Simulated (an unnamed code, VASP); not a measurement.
**Te2Mo: VASP beside the unnamed code**

Wanted: the spread between two codes on one cell, functional and k mesh. The cell is taken from a series of runs on this material, whose earlier steps may have relaxed, scaled, displaced or heated it; both programs get it as it stands.

Method: plane waves, with VASP 6.6.1 beside it; PBE0 form with 20 % exact exchange with an exact-exchange share of 0.2, in the unnamed code.

## Step 1: The starting structure

Symmetry: P6_3/mmc, No. 194, hexagonal system. Conventional cell: a = 3.518 Å, b = 3.518 Å, c = 13.974 Å, α = 90.00°, β = 90.00°, γ = 120.00°. Nearest to Te lie 3 Mo at 2.72 Å. Nearest to Mo lie 6 Te at 2.72 Å. Farther neighbours and most contacts between anions are not listed.

As a file:

```xyz
6
Lattice="3.5182 0.0000 0.0000 -1.7591 3.0469 0.0000 0.0000 0.0000 13.9736" Properties=species:S:1:pos:R:3 pbc="T T T"
Te    0.0000    2.0312    8.6776
Te    1.7591    1.0156    1.6908
Te    0.0000    2.0312   12.2828
Te    1.7591    1.0156    5.2960
Mo    0.0000    2.0312    3.4934
Mo    1.7591    1.0156   10.4802
```

## Step 2: VASP: G0W0 gap, PBE0 form with 20 % exact exchange with an exact-exchange share of 0.2

Quasiparticle shifts depend on high empty states and on the cores, so they are the hardest test of two PAW sets.

Lines of VASP's logs that name or quote its potential files are left out.

The run reads the wave functions of an earlier VASP run, which isn't shown here.

File INCAR:

```
SYSTEM = Te2Mo
PREC = Accurate
ENCUT = 370
ISMEAR = 0
SIGMA = 0.01
LREAL = .FALSE.
LHFCALC = .TRUE.
AEXX = 0.2
GGA = PE
LASPH = .TRUE.
NBANDS = 656
PRECFOCK = Fast
ALGO = EVGW0
NELMGW = 1
ENCUTGW = 150
NOMEGA = 64
NBANDSGW = 48
LWAVE = .FALSE.
LCHARG = .FALSE.
```

File POSCAR:

```
Te2Mo
1.0
    3.5182000000      0.0000000000      0.0000000000
   -1.7591000000      3.0468505756      0.0000000000
    0.0000000000      0.0000000000     13.9736000000
Te Mo
4 2
Direct
    0.3333333333      0.6666666667      0.6210000000
    0.6666666667      0.3333333333      0.1210000000
    0.3333333333      0.6666666667      0.8790000000
    0.6666666667      0.3333333333      0.3790000000
    0.3333333333      0.6666666667      0.2500000000
    0.6666666667      0.3333333333      0.7500000000
```

File KPOINTS:

```
Automatic mesh
0
Gamma
6 6 2
0 0 0
```

Potentials, in the order of the species: Te_GW and Mo_sv_GW (PBE family, release 64).

Launch:

```
$ mpirun -np 16 vasp_std
```

Numbers of over 12 decimals in the logs are rounded to 6 here.

Output:

```text
[banner, memory and clock lines left out]
running   16 mpi-ranks, on    1 nodes
 distrk:  each k-point on   16 cores,    1 groups
 distr:  one band on    1 cores,   16 groups

 POSCAR found type information on POSCAR TeMo
 POSCAR found :  2 types and       6 ions
|                                                                             |
|           W    W    AA    RRRRR   N    N  II  N    N   GGGG   !!!           |
|           W    W   A  A   R    R  NN   N  II  NN   N  G    G  !!!           |
|           W    W  A    A  R    R  N N  N  II  N N  N  G       !!!           |
|           W WW W  AAAAAA  RRRRR   N  N N  II  N  N N  G  GGG   !            |
|           WW  WW  A    A  R   R   N   NN  II  N   NN  G    G                |
|           W    W  A    A  R    R  N    N  II  N    N   GGGG   !!!           |
|                                                                             |
|     For optimal performance we recommend to set                             |
|       NCORE = 2 up to number-of-cores-per-socket                            |
|     NCORE specifies how many cores store one orbital (NPAR=cpu/NCORE).      |
|     This setting can greatly improve the performance of VASP for DFT.       |
|     The default, NCORE=1 might be grossly inefficient on modern             |
|     multi-core architectures or massively parallel machines. Do your [...]  |
|     Unfortunately you need to use the default for GW and RPA                |
|     calculations (for HF NCORE is supported but not extensively tested      |
|     yet).                                                                   |
|                                                                             |

|                                                                             |
|           W    W    AA    RRRRR   N    N  II  N    N   GGGG   !!!           |
|           W    W   A  A   R    R  NN   N  II  NN   N  G    G  !!!           |
|           W    W  A    A  R    R  N N  N  II  N N  N  G       !!!           |
|           W WW W  AAAAAA  RRRRR   N  N N  II  N  N N  G  GGG   !            |
|           WW  WW  A    A  R   R   N   NN  II  N   NN  G    G                |
|           W    W  A    A  R    R  N    N  II  N    N   GGGG   !!!           |
|                                                                             |
|     The default for ENCUTGWSOFT is different in this version of VASP.       |
|     please manually set ENCUTGWSOFT =150 in the INCAR file.                 |
|                                                                             |

 LDA part: xc-table for (Slater+PW92), standard interpolation
 found WAVECAR, reading the header
 POSCAR, INCAR and KPOINTS ok, starting setup
 FFT: planning ... GRIDC
 FFT: planning ... GRID_SOFT
 FFT: planning ... GRID
 reading WAVECAR
 the WAVECAR file was read successfully
 initial charge from wavefunction

 The Fermi energy was updated, please check that it is located mid-gap
 values below the HOMO (VB) or above the LUMO (CB) will cause erroneous energies
 E-fermi :   8.4411

 calculate exact exchange contribution
 the WAVEDER file was read successfully
energies w=
    0.000    0.000    0.707    0.000    1.412    0.000    2.114    0.000
    2.812    0.000    3.504    0.000    4.188    0.000    4.865    0.000
    5.534    0.000    6.194    0.000    6.844    0.000    7.486    0.000
    8.119    0.000    8.744    0.000    9.360    0.000    9.970    0.000
   10.573    0.000   11.170    0.000   11.763    0.000   12.353    0.000
   12.940    0.000   13.526    0.000   14.112    0.000   14.700    0.000
   15.290    0.000   15.885    0.000   16.486    0.000   17.095    0.000
   17.713    0.000   18.342    0.000   18.985    0.000   19.644    0.000
   20.321    0.000   21.020    0.000   21.743    0.000   22.494    0.000
   23.276    0.000   24.094    0.000   24.954    0.000   25.860    0.000
   26.820    0.000   27.841    0.000   28.933    0.000   30.105    0.000
   31.370    0.000   32.743    0.000   34.244    0.000   35.891    0.000
   37.715    0.000   39.747    0.000   42.030    0.000   44.617    0.000
   47.578    0.000   51.003    0.000   55.014    0.000   59.781    0.000
   65.538    0.000   72.631    0.000   81.582    0.000   93.223    0.000
  108.963    0.000  131.399    0.000  165.887    0.000  225.565    0.000
 responsefunction array rank=     640
 LDA part: xc-table for (Slater+PW92), standard interpolation

 allocating   4 responsefunctions rank=   640
 shmem allocating  64 responsefunctions rank=   640
 response function shared by NCSHMEM nodes    1
 Doing            4  frequencies on each core in blocks of           64
NQ=   1    0.0000    0.0000    0.0000,
|.........|.........|.........|.........|.........|.........|.........|.........
 performed       3240000 updates of chi_q(r,r)
 total number of BLAS operations      10584.93 Gflops
NQ=   2    0.1667    0.0000    0.0000,
|.........|.........|.........|.........|.........|.........|.........|.........
 performed       9377000 updates of chi_q(r,r)
 total number of BLAS operations      30444.98 Gflops
NQ=   3    0.3333    0.0000    0.0000,
|.........|.........|.........|.........|.........|.........|.........|.........
 performed      15514000 updates of chi_q(r,r)
 total number of BLAS operations      50055.99 Gflops
NQ=   4    0.5000    0.0000    0.0000,
|.........|.........|.........|.........|.........|.........|.........|.........
 performed      20013000 updates of chi_q(r,r)
 total number of BLAS operations      63451.31 Gflops
NQ=   5    0.1667    0.1667    0.0000,
|.........|.........|.........|.........|.........|.........|.........|.........
 performed      26150000 updates of chi_q(r,r)
 total number of BLAS operations      82630.31 Gflops
NQ=   6    0.3333    0.1667    0.0000,
|.........|.........|.........|.........|.........|.........|.........|.........
 performed      33042000 updates of chi_q(r,r)
 total number of BLAS operations     103623.00 Gflops
NQ=   7    0.3333    0.3333    0.0000,
|.........|.........|.........|.........|.........|.........|.........|.........
 performed      36912000 updates of chi_q(r,r)
 total number of BLAS operations     114993.05 Gflops
NQ=   8    0.0000    0.0000    0.5000,
|.........|.........|.........|.........|.........|.........|.........|.........
 performed      40152000 updates of chi_q(r,r)
 total number of BLAS operations     125611.14 Gflops
NQ=   9    0.1667    0.0000    0.5000,
|.........|.........|.........|.........|.........|.........|.........|.........
 performed      46289000 updates of chi_q(r,r)
 total number of BLAS operations     145471.18 Gflops
NQ=  10    0.3333    0.0000    0.5000,
|.........|.........|.........|.........|.........|.........|.........|.........
 performed      52426000 updates of chi_q(r,r)
 total number of BLAS operations     164958.27 Gflops
NQ=  11    0.5000    0.0000    0.5000,
|.........|.........|.........|.........|.........|.........|.........|.........
 performed      56925000 updates of chi_q(r,r)
 total number of BLAS operations     178265.89 Gflops
NQ=  12    0.1667    0.1667    0.5000,
|.........|.........|.........|.........|.........|.........|.........|.........
 performed      63062000 updates of chi_q(r,r)
 total number of BLAS operations     198125.93 Gflops
NQ=  13    0.3333    0.1667    0.5000,
|.........|.........|.........|.........|.........|.........|.........|.........
 performed      69954000 updates of chi_q(r,r)
 total number of BLAS operations     218914.97 Gflops
NQ=  14    0.3333    0.3333    0.5000,
|.........|.........|.........|.........|.........|.........|.........|.........
 performed      73824000 updates of chi_q(r,r)
 total number of BLAS operations     230060.99 Gflops
 resolving degeneracies of screened two electron integrals

 calculate QP shifts <psi_nk| G(iteration)W_0 |psi_nk>: iteration 1
 entering main loop
```

Parts of OUTCAR (step 2):

```text
ion  position               nearest neighbor table
   1  0.333  0.667  0.621-   6 2.72   6 2.72   6 2.72   3 3.61
   2  0.667  0.333  0.121-   5 2.72   5 2.72   5 2.72   4 3.61
   3  0.333  0.667  0.879-   6 2.72   6 2.72   6 2.72   1 3.61
   4  0.667  0.333  0.379-   5 2.72   5 2.72   5 2.72   2 3.61
   5  0.333  0.667  0.250-   2 2.72   4 2.72   2 2.72   4 2.72   2 2.72   4 2.72
   6  0.667  0.333  0.750-   1 2.72   3 2.72   1 2.72   3 2.72   1 2.72   3 2.72

  LATTYP: Found a hexagonal cell.
 ALAT       =     3.5182000000
 C/A-ratio  =     3.9718037633

 Subroutine GETGRP returns: Found 24 space group operations
 (whereof 12 operations were pure point group operations)

The static configuration has the point symmetry D_3d.
 The point group associated with its full space group is D_6h.

 Found     14 irreducible k-points:

   k-points           NKPTS =     14   k-points in BZ     NKDIM =     72   number of bands    NBANDS=    656

   dimension x,y,z NGX =    24 NGY =   24 NGZ =   90
   dimension x,y,z NGXF=    48 NGYF=   48 NGZF=  180

   ENCUT  =  370.0 eV  27.19 Ry    5.21 a.u.   5.52  5.52 21.92*2*pi/ulx,y,z

   NELECT =      52.0000    total number of electrons

  energy-cutoff  :      370.00
  volume of cell :      149.79
      direct lattice vectors                 reciprocal lattice vectors
     3.518200000  0.000000000  0.000000000     0.284236257  0.164103880  0.000000000
    -1.759100000  3.046850576  0.000000000     0.000000000  0.328207759  0.000000000
     0.000000000  0.000000000 13.973600000     0.000000000  0.000000000  0.071563520

 k-points in reciprocal lattice and weights: Automatic mesh
   0.00000000  0.00000000  0.00000000       0.014
   0.16666667  0.00000000  0.00000000       0.083
   0.33333333  0.00000000  0.00000000       0.083
   0.50000000  0.00000000  0.00000000       0.042
   0.16666667  0.16666667  0.00000000       0.083
   0.33333333  0.16666667  0.00000000       0.167
   0.33333333  0.33333333  0.00000000       0.028
   0.00000000  0.00000000  0.50000000       0.014
   0.16666667  0.00000000  0.50000000       0.083
[...]
0.33333333  0.16666667  0.50000000       0.167
   0.33333333  0.33333333  0.50000000       0.028

 E-fermi :   8.4411

 QP shifts <psi_nk| G(iteration)W_0 |psi_nk>: iteration 1
 for sc-GW calculations column KS-energies equals QP-energies in previous step
 and V_xc(KS)=  KS-energies - (<T + V_ion + V_H > + <T+V_H+V_ion>^1  + <V_x>^1)
 k-point   1 :       0.0000    0.0000    0.0000
  band No.  KS-energies  QP-energies   sigma(KS)   V_xc(KS)     V^pw_x(r,r')   Z            occupation Imag(sigma)
    ...
     23       6.4541       6.7770     -15.6727     -16.0952     -16.5184       0.7640       2.0000       0.1468
     24       6.4541       6.7770     -15.6727     -16.0952     -16.5184       0.7640       2.0000       0.1468
     25       7.1781       7.1323     -11.9369     -11.8795     -12.8892       0.7967       2.0000       0.1339
     26       7.6050       7.8693     -15.2682     -15.6149     -15.5883       0.7622       2.0000       0.1032
     27      11.5149      11.3028     -12.5188     -12.2468      -8.5703       0.7796       0.0000      -0.2294
     28      11.5149      11.3028     -12.5188     -12.2468      -8.5703       0.7796       0.0000      -0.2294
     29      11.6594      11.4288     -12.4152     -12.1197      -8.4061       0.7801       0.0000      -0.2374
     30      11.6594      11.4288     -12.4152     -12.1197      -8.4061       0.7801       0.0000      -0.2374
    ...

 k-point   2 :       0.1667    0.0000    0.0000
  band No.  KS-energies  QP-energies   sigma(KS)   V_xc(KS)     V^pw_x(r,r')   Z            occupation Imag(sigma)
    ...
     23       6.2122       6.3261     -13.1566     -13.3027     -14.2432       0.7803       2.0000       0.1565
     24       6.4752       6.8076     -14.8798     -15.3186     -15.7581       0.7573       2.0000       0.1629
     25       7.1007       7.3767     -14.9118     -15.2737     -15.5052       0.7626       2.0000       0.1272
     26       7.2405       7.2079     -11.9443     -11.9034     -12.8511       0.7971       2.0000       0.1285
     27      10.3645      10.1957     -13.1412     -12.9226      -9.2550       0.7722       0.0000      -0.2175
     28      10.6479      10.5574     -13.5192     -13.4028      -9.5926       0.7773       0.0000      -0.2056
     29      10.6791      10.4972     -13.5603     -13.3231      -9.5300       0.7668       0.0000      -0.2402
     30      10.9193      10.8054     -13.6324     -13.4853      -9.6462       0.7749       0.0000      -0.2146
    ...

 k-point   3 :       0.3333    0.0000    0.0000
  band No.  KS-energies  QP-energies   sigma(KS)   V_xc(KS)     V^pw_x(r,r')   Z            occupation Imag(sigma)
    ...
     23       6.1450       6.4536     -14.2710     -14.6772     -15.2815       0.7598       2.0000       0.1794
     24       6.3849       6.6816     -14.4033     -14.7932     -15.3276       0.7611       2.0000       0.1643
     25       6.5496       6.7291     -13.6573     -13.8894     -14.6961       0.7735       2.0000       0.1589
     26       6.7124       6.9114     -14.0252     -14.2828     -14.9592       0.7722       2.0000       0.1504
     27       9.6355       9.5562     -14.5604     -14.4559     -10.6775       0.7583       0.0000      -0.2048
     28      10.0073       9.9158     -14.7069     -14.5865     -10.8859       0.7596       0.0000      -0.2086
     29      10.2614      10.1462     -14.6349     -14.4833     -10.7249       0.7595       0.0000      -0.2208
     30      10.2886      10.1696     -14.8685     -14.7107     -10.7140       0.7544       0.0000      -0.2421
    ...

 k-point   4 :       0.5000    0.0000    0.0000
  band No.  KS-energies  QP-energies   sigma(KS)   V_xc(KS)     V^pw_x(r,r')   Z            occupation Imag(sigma)
    ...
     23       6.4403       6.5829     -12.8494     -13.0327     -13.7601       0.7778       2.0000       0.1494
     24       6.5099       6.7412     -13.8311     -14.1319     -14.6970       0.7690       2.0000       0.1520
     25       6.8975       6.9480     -12.4071     -12.4712     -13.3204       0.7880       2.0000       0.1373
     26       7.2059       7.2695     -12.8044     -12.8850     -13.5921       0.7883       2.0000       0.1260
     27       9.7849       9.7997     -16.5668     -16.5868     -12.5460       0.7429       0.0000      -0.2172
     28       9.8559       9.8525     -16.3810     -16.3765     -12.3194       0.7432       0.0000      -0.2217
     29      10.0370       9.9727     -15.5970     -15.5112     -11.3505       0.7483       0.0000      -0.2438
     30      10.4145      10.3281     -16.2585     -16.1418     -11.7329       0.7404       0.0000      -0.2767
    ...

[... 4 further parts left out ...]
```

This run has no spin polarisation, so a moment on Mo, if there is one, isn't seen.

## Correction: the frequency grid was too coarse

The frequency grid of VASP's run of step 2 drew no warning, which doesn't mean that it is fine enough. With NOMEGA = 64 and the range left to VASP, the grid reaches 226 eV, and near 10 eV its points lie 0.60 eV apart. Unless CSHIFT is set, fewer frequencies also mean a wider broadening of the response, and a wide broadening shifts the quasiparticle levels.

The cure is more frequencies, with the end of the grid's dense part (OMEGAMAX) set by hand. CSHIFT is fixed as well, or the broadening would change with every grid. After a fresh ground state and empty bands, the GW step runs with these changes:

```diff
-NOMEGA = 64
+NOMEGA = 384
+MAXMEM = 1400
+OMEGAMAX = 30
+CSHIFT = 0.2
```

MAXMEM only caps each rank's memory. Started by `mpirun -np 16 vasp_std`, it gives these band edges in OUTCAR:

```text
 k-point   1 :       0.0000    0.0000    0.0000
  band No.  KS-energies  QP-energies   sigma(KS)   V_xc(KS)     V^pw_x(r,r')   Z            occupation Imag(sigma)
    ...
     26       7.6050       7.8808     -15.2515     -15.6149     -15.5883       0.7587       2.0000       0.0002
    ...
 k-point   5 :       0.1667    0.1667    0.0000
  band No.  KS-energies  QP-energies   sigma(KS)   V_xc(KS)     V^pw_x(r,r')   Z            occupation Imag(sigma)
    ...
     27       9.2771       9.1276     -13.4182     -13.2235      -9.8678       0.7681       0.0000      -0.0482
```

The series that tests it:

| run | NOMEGA | OMEGAMAX (eV) | CSHIFT (eV) | spacing near 10 eV (eV) | gap (eV) |
| --- | --- | --- | --- | --- | --- |
| first run | 64 | default | default | 0.60 | 1.307 |
| the same again | 64 | default | default | 0.60 | 1.307 |
| test | 192 | 30 | 0.4 | 0.30 | 1.256 |
| test | 192 | 30 | 0.2 | 0.30 | 1.247 |
| rerun | 384 | 30 | 0.2 | 0.15 | 1.247 |

Doubling the grid from 192 to 384 points moves the gap by under 1 meV. Halving the broadening from 0.4 to 0.2 eV moves it by 9 meV. So the frequency integration is now good to about 0.02 eV. The first run was on 16 MPI ranks of Intel Xeon 6975P-C (Granite Rapids), shared host. The new runs used another build of VASP 6.6.1, on 16 MPI ranks of AMD EPYC (Zen 4) in a virtual machine, shared host.

The quasiparticle gap on this mesh is 1.25 eV, not 1.31 eV: the first grid put it 0.06 eV (5 %) too high. The smallest direct gap goes from 1.59 to 1.54 eV. Anything else that rests on VASP's first quasiparticle levels still carries the first grid's error. Convergence in the bands, the response cutoff and the k mesh is a separate matter, which this test doesn't settle.

[end of part 1 of 2]

[Lines on the potential files, build, host, timing and source positions are cut from VASP's logs without a mark.]

[Logs are printed without paths, hosts, clocks, repeated set-up lines and the standing remarks that a program may print on its own settings, such as how far it seeks lower states.]

[Hosts, paths, dates, database ids (printed as entryN), source tags and the programs' standing remarks are cut or masked in the printed files.]
